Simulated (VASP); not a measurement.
Set up this calculation in VASP 6.6.1, as the native input.

* Task: single point
* Functional: PBE
* Potentials or basis: VASP PAW PBE potentials, release 64 (Ca_sv, Zr_sv, N)
* Cutoff: 520 eV
* k mesh: 6 × 6 × 2
* Occupations: gaussian, width 0.05 eV
* Spin: no spin polarisation
* Further INCAR settings: PREC = Normal; LREAL = Auto; ALGO = Fast; EDIFF = 1e-05; NBANDS = 42

The structure of CaZrN2 lies in POSCAR:

```
CaZrN2
1.0
    3.3087860000      0.0000000000      0.0000000000
   -1.6543930000      2.8654930000      0.0000000000
    0.0000000000      0.0000000000     11.3272600000
Ca Zr N
2 2 4
Direct
    0.3333330000      0.6666670000      0.7500000000
    0.6666670000      0.3333330000      0.2500000000
    0.0000000000      0.0000000000      0.0000000000
    0.0000000000      0.0000000000      0.5000000000
    0.3333330000      0.6666670000      0.1065160000
    0.6666670000      0.3333330000      0.8934840000
    0.6666670000      0.3333330000      0.6065160000
    0.3333330000      0.6666670000      0.3934840000
```

The cell was built by a generator and needn't be a form met in nature.

One way to write it, as run:

INCAR

```
SYSTEM = CaZrN2
ALGO = Fast ; EDIFF = 1E-5
ENCUT = 520 ; GGA = PE
ISIF = 2 ; ISMEAR = 0
LASPH = .True. ; LCHARG = .False.
LREAL = Auto ; LWAVE = .False.
NBANDS = 42 ; NELM = 80
PREC = Normal ; SIGMA = 0.05
```

KPOINTS

```
k-points
0
Gamma
  6 6 2
  0 0 0
```

Potentials or basis: VASP PAW PBE potentials, release 64 (Ca_sv, Zr_sv, N).

Command:

```console
$ cat potpaw_PBE.64/Ca_sv/POTCAR potpaw_PBE.64/Zr_sv/POTCAR potpaw_PBE.64/N/POTCAR > POTCAR
$ mpirun -np 1 vasp_std > vasp.out
```

It gave:

- Pressure: 0.1 GPa
- Largest force: 0.007 eV/Å
- Band gap on the k mesh: 0.68 eV, indirect (least direct gap 1.06 eV)

Wall time 63 s on 1 thread of Intel(R) Xeon(R) Platinum 8259CL CPU @ 2.50GHz (Skylake/Cascade Lake) (shared host), peak memory 0.18 GiB.

Checking the settings:

There is a warning in the output of the VASP run above:

```
You have a (more or less) 'small supercell' and for smaller cells
it is recommended to use the reciprocal-space projection scheme!
The real-space optimization is not efficient for small cells and it
is also less accurate ...
Therefore, set LREAL=.FALSE. in the INCAR file.
```

LREAL = Auto evaluates the projectors on a real-space grid. That approximation is meant to save time in large cells, and LREAL = .FALSE. avoids its error.

So the calculation was run again with this line in the INCAR, all else as before:

```
LREAL = .FALSE.
```

The warning no longer appears.

|  | first run | second run |
| --- | --- | --- |
| gap on the k mesh (eV) | 0.68 | 0.68 |

Here the values hardly move, which could only be known by checking.

Both runs used VASP 6.6.1, the later one in a build with local bug fixes. The second took 54 s on one core of an Intel Xeon Platinum 8375C, on a shared host.
